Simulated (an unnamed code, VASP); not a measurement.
# MgSc (Mg-Sc stack, (111) layers) in two plane-wave programs, part 2 of 2

One calculation is typed for both programs; each brings its own data sets. How far apart do they land? Of the first pair: The structure shown is the end of the unnamed-code relaxation below.

VASP 6.6.1 and the unnamed code.

So far. Step 4 (Comparison): The largest component of a force difference here is 18 meV/Å. Where the cell holds vacuum, a pressure given here is an average over it and none of the material.

### Step 6. VASP: single point, LDA, start cell, pair 2

Level of this step: LDA; plane waves and PAW (Mg, Sc_sv) (VASP).

The same cell, functional (in two slightly different forms), mesh and smearing now go to VASP, with its own data sets.

INCAR reads:

```
SYSTEM = MgSc
PREC = Accurate
ENCUT = 520
EDIFF = 1E-06
NELM = 120
ISMEAR = 0
SIGMA = 0.1
LREAL = .FALSE.
ALGO = Normal
GGA = CA
NBANDS = 12
LASPH = .TRUE.
LORBIT = 11
LWAVE = .FALSE.
LCHARG = .FALSE.
ISIF = 2
LDIPOL = .TRUE.
IDIPOL = 3
DIPOL = 0.5 0.5 0.235
LVHAR = .TRUE.
GGA_COMPAT = .FALSE.
NELMDL = -8
KPAR = 2
```

POSCAR reads:

```
MgSc
1.0
    3.2834390000      0.0000000000      0.0000000000
   -1.6417190000      2.8435410000      0.0000000000
    0.0000000000      0.0000000000     29.1618380000
Mg Sc
1 1
Direct
    0.0000000000      0.0000000000      0.1886026525
    0.3333332318      0.6666666667      0.2805351295
```

KPOINTS reads:

```
Automatic mesh
0
Gamma
12 12 1
0 0 0
```

PAW data sets: Mg and Sc_sv (LDA family, release 64).

Command:

```bash
$ mpirun -np 2 vasp_std
```

Numbers of over 12 decimals in the logs are rounded to 6 here.

Log:

```text
[... set-up lines as in an earlier step ...]
 entering main loop
       N       E                     dE             d eps       ncg     rms          rms(c)
DAV:   1     0.102006613713E+03    0.10201E+03   -0.53721E+03   664   0.689E+02
DAV:   2    -0.561346179301E+01   -0.10762E+03   -0.10561E+03   620   0.274E+02
DAV:   3    -0.801384589585E+01   -0.24004E+01   -0.22771E+01   760   0.461E+01
DAV:   4    -0.812003885154E+01   -0.10619E+00   -0.10211E+00   684   0.694E+00
[...]
DAV:  24    -0.709409756509E+01   -0.23787E-05   -0.12307E-07   380   0.304E-03    0.352E-04
DAV:  25    -0.709409906600E+01   -0.15009E-05   -0.46234E-08   332   0.148E-03    0.142E-04
DAV:  26    -0.709409979015E+01   -0.72415E-06   -0.22676E-08   304   0.123E-03
   1 F= -.70940998E+01 E0= -.70792842E+01  d E =-.296312E-01
```

Hardware: 2 MPI ranks of Intel Xeon Platinum 8259CL at 2.50GHz (Skylake/Cascade Lake), shared host.

OUTCAR, selected parts (step 6):

```text
  Total       -2.2263218     -2.2263209     -1.0739050     -0.0000004      0.0000000     -0.0000000
  in kB      -13.1007207    -13.1007153     -6.3193603     -0.0000023      0.0000000     -0.0000000
  external PRESSURE =     -10.8402654 kB  Pullay stress =       0.0000000 kB

 POSITION                                       TOTAL-FORCE (eV/Angst)
 -----------------------------------------------------------------------------------
      0.00000      0.00000      5.50000        -0.000000      0.000000      0.397388
     -0.00000      1.89569      8.18092         0.000000     -0.000000     -0.397388
 -----------------------------------------------------------------------------------
    total drift:                                0.000370     -0.000000     -0.000638

  FREE ENERGIE OF THE ION-ELECTRON SYSTEM (eV)
  ---------------------------------------------------
  free  energy   TOTEN  =        -7.0940997902 eV

  energy  without entropy=       -7.0644685614  energy(sigma->0) =       -7.07928418

[... 1 part as in an earlier step ...]

[... 2 further parts left out ...]
[key lines of the parts left out:]
E-fermi :  -2.5859
```

The run ends at a pressure of -1.08 GPa, with forces up to 0.40 eV/Å.

### Step 7. Side by side

What differs besides the data sets and the points named for the pairs above, as far as they apply: the data sets hold 21 valence electrons in the unnamed code (on its PAW soft_1 files) and 13 in VASP. Total energies have different zeros and are not compared.

Forces (eV/Å; atoms numbered as in POSCAR):

```tsv
atom	unnamed code x, y, z	VASP x, y, z
Mg1	0.000, 0.000, 0.382	0.000, 0.000, 0.397
Sc2	0.000, 0.000, -0.382	0.000, 0.000, -0.397
```

The forces differ by 8.8 meV/Å r.m.s., which is 3.8 % of the r.m.s. force of 0.229 eV/Å (both taken over all components). Where the cell holds vacuum, a pressure given here is an average over it and none of the material.

### Step 8. The unnamed code: relaxation, LDA

This run makes the geometry at which the two programs are then compared.

The structure compared here is the end of the unnamed-code relaxation.

This is the run of step 5 again, met here at its other cell.

### Step 9. VASP: single point, LDA, relaxed cell, pair 3

The same cell, functional (in two slightly different forms), mesh and smearing now go to VASP, with its own data sets.

INCAR is that of step 6.

POSCAR reads:

```
MgSc
1.0
    3.0816637189      0.0000000000      0.0000000000
   -1.5408318595      2.6687990665      0.0000000000
    0.0000000000      0.0000000000     29.1618382056
Mg Sc
1 1
Direct
    0.0000000000      0.0000000000      0.1905689117
    0.3333333333      0.6666666667      0.2785688670
```

KPOINTS is that of step 6.

Command:

```bash
$ mpirun -np 2 vasp_std
```

Log:

```text
[... set-up lines as in an earlier step ...]
 entering main loop
       N       E                     dE             d eps       ncg     rms          rms(c)
DAV:   1     0.107167213534E+03    0.10717E+03   -0.56773E+03   656   0.715E+02
DAV:   2    -0.465672508014E+01   -0.11182E+03   -0.10854E+03   568   0.252E+02
DAV:   3    -0.811293426823E+01   -0.34562E+01   -0.33246E+01   720   0.579E+01
DAV:   4    -0.822841112874E+01   -0.11548E+00   -0.10753E+00   676   0.723E+00
[...]
DAV:  24    -0.726897350469E+01   -0.34522E-05   -0.15615E-07   356   0.142E-03    0.207E-04
DAV:  25    -0.726897532128E+01   -0.18166E-05   -0.57169E-08   360   0.136E-03    0.179E-04
DAV:  26    -0.726897618312E+01   -0.86184E-06   -0.33795E-08   348   0.934E-04
   1 F= -.72689762E+01 E0= -.72549485E+01  d E =-.280554E-01
```

OUTCAR, selected parts (step 9):

```text
  Total       -0.0587142     -0.0587142     -0.0551051      0.0000000      0.0000000      0.0000000
  in kB       -0.3922274     -0.3922274     -0.3681172      0.0000000      0.0000000      0.0000000
  external PRESSURE =      -0.3841907 kB  Pullay stress =       0.0000000 kB

 POSITION                                       TOTAL-FORCE (eV/Angst)
 -----------------------------------------------------------------------------------
      0.00000      0.00000      5.55734         0.000000     -0.000000      0.018345
     -0.00000      1.77920      8.12358        -0.000000      0.000000     -0.018345
 -----------------------------------------------------------------------------------
    total drift:                                0.000000     -0.000000     -0.000474

  FREE ENERGIE OF THE ION-ELECTRON SYSTEM (eV)
  ---------------------------------------------------
  free  energy   TOTEN  =        -7.2689761831 eV

  energy  without entropy=       -7.2409207880  energy(sigma->0) =       -7.25494849

[... 1 part as in an earlier step ...]

[... 2 further parts left out ...]
[key lines of the parts left out:]
E-fermi :  -2.6151
```

The run ends at a pressure of -0.04 GPa, with forces up to 0.018 eV/Å.

### Step 10. Differences

What differs besides the data sets and the points named for the pairs above, as far as they apply: the data sets hold 21 valence electrons in the unnamed code (on its PAW soft_1 files) and 13 in VASP. Total energies have different zeros and are not compared.

The largest component of a force difference here is 18 meV/Å. Where the cell holds vacuum, a pressure given here is an average over it and none of the material.

### Step 11. Outcome

| Item | Value |
| --- | --- |
| r.m.s. force difference (single point, LDA, relaxed cell, pair 1) | 10 meV/Å |
| r.m.s. force difference (single point, LDA, start cell, pair 2) | 3.8 % of the r.m.s. force |
| r.m.s. force difference (single point, LDA, relaxed cell, pair 3) | 10 meV/Å |

What this shows: The r.m.s. force difference is 3.8 % of the r.m.s. force (single point, LDA, start cell, pair 2), beyond the 3 % picked in this series as the mark of a large difference. The data sets hold unlike numbers of valence electrons (21 in the unnamed code and 13 in VASP), so part of the differences may come from the potentials. How closely two codes agree says nothing of how well the functional describes the real material.

[Lines on the potential files, build, host, timing and source positions are cut from VASP's logs without a mark.]

[Logs are printed without paths, hosts, clocks, repeated set-up lines and the standing remarks that a program may print on its own settings, such as how far it seeks lower states.]

[Hosts, paths, dates, database ids (printed as entryN), source tags and the programs' standing remarks are cut or masked in the printed files.]
